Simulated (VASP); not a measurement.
# SrMg2 (Fd-3m) in VASP: notebook, part 2 of 2

VASP 6.6.1. Earlier steps stand in the parts before.

### 4 Single point, PBEsol

This run uses another cell than the first one, of 30.47 Å³/atom.

File INCAR:

```
SYSTEM = SrMg2
PREC     = Accurate       ! precision mode
ENCUT    = 520            ! plane-wave cutoff, eV
EDIFF    = 1E-6           ! SCF threshold, eV
ISMEAR   = 1              ! smearing method
SIGMA    = 0.1            ! smearing width, eV
LREAL    = .False.        ! projectors in reciprocal space
LASPH    = .True.         ! aspherical terms in the spheres
NELM     = 60             ! most SCF steps
ALGO     = Normal         ! electronic algorithm
ISIF     = 2              ! what is computed and relaxed
LWAVE    = .False.        ! write WAVECAR
LCHARG   = .True.         ! write CHGCAR
GGA      = PS             ! functional
LELF     = .True.         ! ELF
LVHAR    = .True.       
NBANDS   = 23             ! bands
```

File KPOINTS:

```
Automatic mesh
0
Gamma
  4 4 4
  0 0 0
```

File POSCAR:

```
SrMg2
1.0
    0.0000000000      4.5044504004      4.5044504004
    4.5044504004      0.0000000000      4.5044504004
    4.5044504004      4.5044504004      0.0000000000
Sr Mg
2 4
Direct
    0.5000000000      0.5000000000      0.5000000000
    0.7500000000      0.7500000000      0.7500000000
    0.1250000000      0.1250000000      0.6250000000
    0.1250000000      0.6250000000      0.1250000000
    0.6250000000      0.1250000000      0.1250000000
    0.1250000000      0.1250000000      0.1250000000
```

Potentials or basis: VASP PAW PBE potentials, release 64 (Sr_sv, Mg).

Run with:

```bash
> cat potpaw_PBE.64/Sr_sv/POTCAR potpaw_PBE.64/Mg/POTCAR > POTCAR
> mpirun -np 1 vasp_std > vasp.out
```

OUTCAR:

```text
SYSTEM = SrMg2
   PREC = Accurate
   ENCUT = 520
   EDIFF = 1E-6
   ISMEAR = 1
   LREAL = .False.
   LASPH = .True.
   NELM = 60
   ISIF = 2
   GGA = PS

 ion  position               nearest neighbor table
   1  0.500  0.500  0.500-   3 3.73   4 3.73   6 3.73   3 3.73   5 3.73   6 3.73   4 3.73   5 3.73
                             6 3.73   3 3.73   4 3.73   5 3.73   2 3.90   2 3.90   2 3.90   2 3.90
   2  0.750  0.750  0.750-   3 3.73   4 3.73   5 3.73   4 3.73   5 3.73   6 3.73   3 3.73   5 3.73
                             6 3.73   3 3.73   4 3.73   6 3.73   1 3.90   1 3.90   1 3.90   1 3.90
[... 406 lines left out ...]
  Total        0.0181116      0.0181116      0.0181116      0.0000000     -0.0000000      0.0000000
  in kB        0.1587495      0.1587495      0.1587495      0.0000000     -0.0000000      0.0000000
  external PRESSURE =       0.1587495 kB  Pullay stress =       0.0000000 kB

 VOLUME and BASIS-vectors are now :
 -----------------------------------------------------------------------------
  energy-cutoff  :      520.00
  volume of cell :      182.79
      direct lattice vectors                 reciprocal lattice vectors
     0.000000000  4.504450400  4.504450400    -0.111001333  0.111001333  0.111001333
     4.504450400  0.000000000  4.504450400     0.111001333 -0.111001333  0.111001333
     4.504450400  4.504450400  0.000000000     0.111001333  0.111001333 -0.111001333

 POSITION                                       TOTAL-FORCE (eV/Angst)
 -----------------------------------------------------------------------------------
      4.50445      4.50445      4.50445        -0.000000     -0.000000     -0.000000
      6.75668      6.75668      6.75668         0.000000      0.000000      0.000000
      3.37834      3.37834      1.12611        -0.000000     -0.000000     -0.000000
      3.37834      1.12611      3.37834        -0.000000     -0.000000     -0.000000
      1.12611      3.37834      3.37834        -0.000000     -0.000000      0.000000
      1.12611      1.12611      1.12611        -0.000000     -0.000000     -0.000000
 -----------------------------------------------------------------------------------
    total drift:                               -0.000000     -0.000000     -0.000000

  FREE ENERGIE OF THE ION-ELECTRON SYSTEM (eV)
  ---------------------------------------------------
  free  energy   TOTEN  =       -11.1466780670 eV

  energy  without entropy=      -11.1333002931  energy(sigma->0) =      -11.14221881
```

OSZICAR:

```text
N       E                     dE             d eps       ncg     rms          rms(c)
DAV:   1     0.133212745611E+03    0.13321E+03   -0.11400E+04   368   0.978E+02
DAV:   2     0.139909490019E+01   -0.13181E+03   -0.12783E+03   431   0.214E+02
DAV:   3    -0.103502013793E+02   -0.11749E+02   -0.11625E+02   618   0.453E+01
DAV:   4    -0.112115419447E+02   -0.86134E+00   -0.85954E+00   538   0.995E+00
DAV:   5    -0.112277885147E+02   -0.16247E-01   -0.16246E-01   568   0.132E+00    0.243E+01
DAV:   6    -0.111673970121E+02    0.60392E-01   -0.10082E-01   500   0.153E+00    0.130E+01
DAV:   7    -0.111491262047E+02    0.18271E-01   -0.87830E-02   505   0.167E+00    0.760E-01
DAV:   8    -0.111465515409E+02    0.25747E-02   -0.12030E-02   519   0.479E-01    0.207E-01
DAV:   9    -0.111466668721E+02   -0.11533E-03   -0.71835E-04   529   0.103E-01    0.839E-02
DAV:  10    -0.111466789382E+02   -0.12066E-04   -0.11761E-04   477   0.371E-02    0.554E-02
DAV:  11    -0.111466782257E+02    0.71250E-06   -0.14502E-05   460   0.166E-02    0.379E-03
DAV:  12    -0.111466780670E+02    0.15870E-06   -0.12124E-06   358   0.425E-03
   1 F= -.11146678E+02 E0= -.11142219E+02  d E =-.133778E-01
```

Wall time 29 s (1 thread of Intel Xeon Platinum 8488C (Sapphire Rapids), shared host); peak memory 0.32 GiB.

What came out:

```yaml
Free_energy: -11.1467 eV
Pressure: 0.0 GPa
Band_gap_on_the_k_mesh: zero (bands 14 and 15 overlap by 0.56 eV)
```

Levels at points of the mesh, in eV from the Fermi level:
```csv
k point,band 12,band 13,band 14,band 15,band 16,band 17
"(0.00, 0.00, 0.00)",-0.57,-0.57,-0.55,-0.55,-0.55,-0.20
"(0.50, 0.00, 0.00)",-1.45,-1.20,-0.07,-0.07,0.56,1.04
"(0.50, 0.50, 0.00)",-1.62,-1.61,-1.61,1.40,1.40,1.76
```

Caveat: the PAW data sets were made with another functional, which shifts forces and pressure a little.

### 5 Relaxation of cell and atoms, PBEsol

This run uses another cell than the first one, of 31.29 Å³/atom.

File INCAR:

```
SYSTEM = SrMg2
PREC = Accurate
ENCUT = 600
EDIFF = 1E-7
ISMEAR = 1
SIGMA = 0.1
LREAL = .False.
LASPH = .True.
NELM = 100
ALGO = Normal
ISIF = 3
LWAVE = .False.
LCHARG = .False.
GGA = PS
IBRION = 2
NSW = 60
EDIFFG = -0.01
```

KPOINTS is that of step 4.

POSCAR, as its differences from that of step 4:

```diff
@@ -2,5 +2,5 @@
 1.0
-    0.0000000000      4.5044504004      4.5044504004
-    4.5044504004      0.0000000000      4.5044504004
-    4.5044504004      4.5044504004      0.0000000000
+    0.0000000000      4.5447570000      4.5447570000
+    4.5447570000      0.0000000000      4.5447570000
+    4.5447570000      4.5447570000      0.0000000000
 Sr Mg
```

Potentials or basis: VASP PAW PBE potentials, release 64 (Sr_sv, Mg).

Run with:

```bash
> cat potpaw_PBE.64/Sr_sv/POTCAR potpaw_PBE.64/Mg/POTCAR > POTCAR
> mpirun -np 1 vasp_std > vasp.out
```

OUTCAR:

```text
SYSTEM = SrMg2
   PREC = Accurate
   ENCUT = 600
   EDIFF = 1E-7
   ISMEAR = 1
   LREAL = .False.
   LASPH = .True.
   NELM = 100
   ISIF = 3
   GGA = PS
   IBRION = 2
   NSW = 60
   EDIFFG = -0.01

 ion  position               nearest neighbor table
   1  0.500  0.500  0.500-   6 3.77   6 3.77   6 3.77   3 3.77   4 3.77   5 3.77   4 3.77   5 3.77
                             3 3.77   3 3.77   5 3.77   4 3.77   2 3.94   2 3.94   2 3.94   2 3.94
   2  0.750  0.750  0.750-   3 3.77   4 3.77   5 3.77   6 3.77   6 3.77   6 3.77   3 3.77   5 3.77
                             5 3.77   3 3.77   4 3.77   4 3.77   1 3.94   1 3.94   1 3.94   1 3.94
   3  0.125  0.125  0.625-   6 3.21   4 3.21   5 3.21   6 3.21   4 3.21   5 3.21   1 3.77   2 3.77
                             1 3.77   2 3.77   1 3.77   2 3.77
   4  0.125  0.625  0.125-   6 3.21   3 3.21   3 3.21   5 3.21   6 3.21   5 3.21   1 3.77   2 3.77
                             1 3.77   2 3.77   1 3.77   2 3.77
   5  0.625  0.125  0.125-   6 3.21   3 3.21   4 3.21   3 3.21   4 3.21   6 3.21   1 3.77   2 3.77
                             2 3.77   1 3.77   2 3.77   1 3.77
   6  0.125  0.125  0.125-   3 3.21   4 3.21   5 3.21   3 3.21   4 3.21   5 3.21   1 3.77   2 3.77
                             1 3.77   2 3.77   1 3.77   2 3.77

  LATTYP: Found a face centered cubic cell.
 ALAT       =     9.0895140000

  Lattice vectors:

 A1 = (   0.0000000000,   4.5447570000,   4.5447570000)
 A2 = (   4.5447570000,   0.0000000000,   4.5447570000)
 A3 = (   4.5447570000,   4.5447570000,   0.0000000000)

Analysis of symmetry for initial positions (statically):
=====================================================================
 Subroutine PRICEL returns:
 Original cell was already a primitive cell.

 Routine SETGRP: Setting up the symmetry group for a
 face centered cubic supercell.

 Subroutine GETGRP returns: Found 48 space group operations
 (whereof 24 operations were pure point group operations)
 out of a pool of 48 trial point group operations.

The static configuration has the point symmetry T_d .
 The point group associated with its full space group is O_h .

Analysis of symmetry for dynamics (positions and initial velocities):
[... 117 lines left out ...]
   EFERMI =   0.00;   METHOD = LEGACY
   ISMEAR =     1;   SIGMA  =   0.10  broadening in eV -4-tet -1-fermi 0-gaus
   EFERMI_NEDOS =   21; number of points for ismear=-14 and -15
   IALGO  =     38    algorithm
   IMIX   =      4    mixing-type and parameters
     AMIX     =   0.40;   BMIX     =  1.00
     AMIX_MAG =   1.60;   BMIX_MAG =  1.00
  volume/ion in A,a.u.               =      31.29       211.16
  Fermi-wavevector in a.u.,A,eV,Ry     =   0.868174  1.640611 10.255069  0.753726
  Thomas-Fermi vector in A             =   1.986814
   LORBIT       =      0    0 simple, 1 ext, 2 COOP (PROOUT), +10 PAW based schemes
   GGA     = PS    functional components
   LHFCALC =     F    Hartree Fock is set to
   AEXX    =    0.0000 exact exchange contribution
   IVDW    =     0    specifies the selected vdW correction
   LEPSILON=     F    determine dielectric tensor
   LRPA    =     F    only Hartree local field effects (RPA)
 conjugate gradient relaxation of ions
 non-spin polarized calculation
 Methfessel and Paxton  Order N= 1 SIGMA  =   0.10
  energy-cutoff  :      600.00
  volume of cell :      187.74
 maximum number of plane-waves:      6314
 NGX is ok and might be reduce to    54
   NGX = 25   NGY = 25   NGZ = 25

--------------------------------------- Ionic step        1  -------------------------------------------

 number of electron      28.0000000 magnetization

 Free energy of the ion-electron system (eV)
  ---------------------------------------------------
  ext. energy  EPLUGINS =         0.00000000
  ---------------------------------------------------
  free energy    TOTEN  =       -11.13638946 eV

  energy without entropy =      -11.12383475  energy(sigma->0) =      -11.13220456

------------------------ aborting loop because EDIFF is reached ----------------------------------------

  FORCE on cell =-STRESS in cart. coord.  units (eV):
  Direction    XX          YY          ZZ          XY          YZ          ZX
  --------------------------------------------------------------------------------------
  -------------------------------------------------------------------------------------
  Total       -0.7860034     -0.7860034     -0.7860034     -0.0000000      0.0000000      0.0000000
  in kB       -6.7076904     -6.7076904     -6.7076904     -0.0000000      0.0000000      0.0000000
  external PRESSURE =      -6.7076904 kB  Pullay stress =       0.0000000 kB
[... 67 lines left out ...]
--------------------------------------- Ionic step        3  -------------------------------------------

 number of electron      28.0000000 magnetization

 Free energy of the ion-electron system (eV)
  ---------------------------------------------------
  ext. energy  EPLUGINS =         0.00000000
  ---------------------------------------------------
  free energy    TOTEN  =       -11.14674625 eV

  energy without entropy =      -11.13339055  energy(sigma->0) =      -11.14229435

 E-fermi :   2.2416     XC(G=0):  -8.3064

 val. band max:        2.2254946705   @ k =  -0.2500   0.2500   0.0000
 cond. band min:       2.2449625492   @ k =   0.5000   0.2500   0.0000
 fundamental gap:      0.0194678787
 Fermi energy:         2.2416491042

 k-point     1 :       0.0000    0.0000    0.0000
  band No.  band energies     occupation
      1     -33.6224      2.00000
      2     -33.5904      2.00000
      3     -15.7228      2.00000
      4     -15.7228      2.00000
      5     -15.7228      2.00000
      6     -15.5903      2.00000
[... 190 lines left out ...]
  FREE ENERGIE OF THE ION-ELECTRON SYSTEM (eV)
  ---------------------------------------------------
  free  energy   TOTEN  =       -11.1467462532 eV

  energy  without entropy=      -11.1333905514  energy(sigma->0) =      -11.14229435

 reached required accuracy - stopping structural energy minimisation
```

OSZICAR:

```text
N       E                     dE             d eps       ncg     rms          rms(c)
DAV:   1     0.149773428910E+03    0.14977E+03   -0.12355E+04   288   0.139E+03
DAV:   2     0.385066285550E+01   -0.14592E+03   -0.14401E+03   344   0.261E+02
DAV:   3    -0.923291854548E+01   -0.13084E+02   -0.12943E+02   420   0.636E+01
[... 27 lines left out ...]
DAV:   5    -0.111466835874E+02   -0.12177E-03   -0.15801E-04   346   0.668E-02    0.895E-02
DAV:   6    -0.111467480189E+02   -0.64432E-04   -0.24475E-04   490   0.804E-02    0.247E-02
DAV:   7    -0.111467458333E+02    0.21856E-05   -0.20181E-05   330   0.223E-02    0.222E-03
DAV:   8    -0.111467462574E+02   -0.42412E-06   -0.78113E-07   300   0.429E-03    0.134E-03
DAV:   9    -0.111467462532E+02    0.42621E-08   -0.61432E-08   148   0.130E-03
   3 F= -.11146746E+02 E0= -.11142294E+02  d E =-.103568E-01
```

It took 98 s on 1 thread of Intel Xeon Platinum 8488C (Sapphire Rapids), shared host; peak memory 0.41 GiB.

Results:

```yaml
Free_energy: -11.1467 eV
Relaxed_volume: 30.49 Å³/atom
Relaxed_cell: a = 6.372 Å, b = 6.372 Å, c = 6.372 Å, α = 60.00°, β = 60.00°, γ = 60.00°
Space_group_after_relaxing_to_0.1_Å: Fd-3m (No. 227)
Energy_gained_by_relaxing: 1.7 meV/atom
Ionic_steps: 3
Pressure_after_relaxing: 0.0 GPa
```

Step by step:
| step | energy change (eV) | largest force (eV/Å) | pressure (GPa) | volume (Å³) |
| --- | --- | --- | --- | --- |
| 1 | 0.0000 | 0.0000 | -0.67 | 187.74 |
| 2 | -0.0096 | 0.0000 | -0.19 | 184.21 |
| 3 | -0.0104 | 0.0000 | -0.01 | 182.94 |

Final structure:
```
Sr Mg
1.0
     0.00000    4.50565    4.50565
     4.50565    0.00000    4.50565
     4.50565    4.50565    0.00000
Sr Mg
2 4
Direct
  0.50000 0.50000 0.50000
  0.75000 0.75000 0.75000
  0.12500 0.12500 0.62500
  0.12500 0.62500 0.12500
  0.62500 0.12500 0.12500
  0.12500 0.12500 0.12500
```

Caveat: the highest band isn't always empty, so the run may have too few bands; the PAW data sets were made with another functional, which shifts forces and pressure a little.

### 6 The runs side by side

| task | level | potentials or basis | cell | cutoff (eV) | gap on the mesh (eV) | pressure (GPa) |
| --- | --- | --- | --- | --- | --- | --- |
| single point | PBEsol+D3(BJ) | VASP PAW PBE potentials, release 64 (Sr_sv, Mg) | a = 6.257 Å, angles 60.0°, 6 atoms | 520 | none | 0.0 |
| single point | LDA | VASP PAW LDA potentials, release 64 (Sr_sv, Mg) | a = 6.273 Å, angles 60.0°, 6 atoms | 520 | none | -0.3 |
| single point | PBEsol | VASP PAW PBE potentials, release 64 (Sr_sv, Mg) | a = 6.370 Å, angles 60.0°, 6 atoms | 520 | none | 0.0 |
| relaxation of cell and atoms | PBEsol | VASP PAW PBE potentials, release 64 (Sr_sv, Mg) | relaxed from a = 6.427 Å, angles 60.0°, 6 atoms | 600 | - | 0.0 |

Alike in all rows: no spin polarisation; k mesh 4 × 4 × 4; smearing methfessel-paxton 0.1 eV.

Caveats: the PAW data sets were made with another functional, which shifts forces and pressure a little (at least some runs); the highest band isn't always empty, so the run may have too few bands (at least some runs).

Total energies depend on the potentials used, so only differences within one code and one set of settings carry meaning.

The gap in the log of VASP goes by the Fermi energy; the results here count the filled bands.

Checking the settings:

There is a warning in the output of one of the VASP runs behind these results (SrMg2, PBEsol, 4×4×4 mesh):

```
Your highest band is occupied at some k-points! Unless you are
performing a calculation for an insulator or semiconductor, without
unoccupied bands, you have included TOO FEW BANDS!! Please increase
the parameter NBANDS in file INCAR to ensure that the highest band
is unoccupied at all k-points. It is always recommended to include
a few unoccupied bands to accelerate the convergence of
molecular-dynamics runs (even for insulators or semiconductors),
since the presence of unoccupied bands improves wavefunction
prediction and helps to suppress 'band-crossings'.
```

With 18 bands the highest one wasn't always empty. A run without an empty band can't tell whether further states should be occupied, and if they should, its results are off.

So the calculation was run again with this line in the INCAR, all else as before:

```
NBANDS = 26
```

The warning no longer appears.

|  | first run | second run |
| --- | --- | --- |
| energy per atom, σ → 0 (eV) | -1.8570 | -1.8570 |
| relaxed volume per atom (Å³) | 30.49 | 30.49 |
| relaxed length of the first cell vector (Å) | 6.372 | 6.372 |

Here the values hardly move, which could only be known by checking.

Both runs used VASP 6.6.1, the later one in a build with local bug fixes. The second took 163 s on one core of an Intel Xeon Platinum 8375C, on a shared host.
